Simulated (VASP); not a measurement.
## AgCl: evGW0 quasiparticle levels with PBEsol

AgCl:

```
CELL_PARAMETERS angstrom
3.43397 0.00000 0.00000
0.00000 3.43397 0.00000
0.00000 0.00000 3.43397
ATOMIC_POSITIONS crystal
Ag 0.00000 0.00000 0.00000
Cl 0.50000 0.50000 0.50000
```

Measurements of this composition are mostly on another form, of space group No. 225.

```
Program                         : VASP 6.6.1
Task                            : evGW0 quasiparticle levels
Functional                      : PBEsol
Potentials or basis             : VASP PAW PBE potentials, release 64 (Ag_GW, Cl_GW)
Cutoff                          : 450 eV
k mesh                          : 5 × 5 × 5
Occupations                     : gaussian, width 0.01 eV
Spin                            : no spin polarisation
Cutoff of the response function : 100
Frequency points                : 64
Empty bands                     : 91
GW scheme                       : evGW0
GW iterations                   : 4
Further INCAR settings          : ALGO = EVGW0; EDIFF = 1e-08; NBANDS = 100
```

* Band gap on the k mesh, mean-field level: 0.51 eV, indirect (least direct gap 1.93 eV)
* Quasiparticle gap: 2.05 eV
* Least direct quasiparticle gap: 3.22 eV

Mean-field levels at points of the mesh, in eV from the valence-band top:
| k point | band 7 | band 8 | band 9 | band 10 | band 11 | band 12 |
| --- | --- | --- | --- | --- | --- | --- |
| (0.00, 0.00, 0.00) | -1.42 | -1.42 | -1.42 | 0.51 | 9.28 | 9.28 |

Quasiparticle gap after each update of the energies (eV): 1.73, 1.98, 2.03, 2.05

Run time: 19 min on 1 thread of Intel(R) Xeon(R) Platinum 8375C CPU @ 2.90GHz (Ice Lake) (shared host), peak memory 0.39 GiB.

Caveat: screening cutoff and mesh are small and nothing is extrapolated, so the quasiparticle values aren't converged; an odd mesh through Γ misses points on the zone boundary, where band edges often lie.

Refining the calculation:

There is a warning in the output of the VASP run above:

```
Automatic setting of frequency mesh for GW failed. Frequency mesh
properly not suitable for determining QP energies. Consider
increasing number of kpoints.
```

The frequency grid, with NOMEGA = 64 and OMEGAMAX left to VASP, is too coarse for a Kohn–Sham gap of 0.51 eV. The warning speaks of k-points, but it appears when OMEGAMAX/NOMEGA is more than about half the Kohn–Sham gap, and a denser frequency grid ends it on the same k mesh.

So the calculation was run again with these lines in the INCAR, and nothing else changed:

```
NOMEGA = 128
OMEGAMAX = 30
```

The warning no longer appears. A third run, with NOMEGA = 224, tests whether that is enough.

|  | first run | second run | third run |
| --- | --- | --- | --- |
| quasiparticle gap (eV) | 2.05 | 2.05 | 2.03 |
| least direct quasiparticle gap (eV) | 3.22 | 3.23 | 3.22 |

Here the coarse grid did little harm: the three values of the gap lie within 0.02 eV, and those of the direct gap within 0.01 eV. That could only be known by checking. The k mesh, the bands and the response cutoff are unchanged, so this says nothing about their convergence.

All runs used VASP 6.6.1, the later ones in a build with local bug fixes that don't change this comparison. The second took 9.7 min on one core of an Intel Xeon 6975P-C, on a shared host.

The run was launched with:

```sh
cat potpaw_PBE.64/Ag_GW/POTCAR potpaw_PBE.64/Cl_GW/POTCAR > POTCAR
cp INCAR.step1 INCAR
mpirun -np 1 vasp_std > vasp.out
cp INCAR.step2 INCAR
mpirun -np 1 vasp_std > vasp.out
cp INCAR.step3 INCAR
mpirun -np 1 vasp_std > vasp.out
```
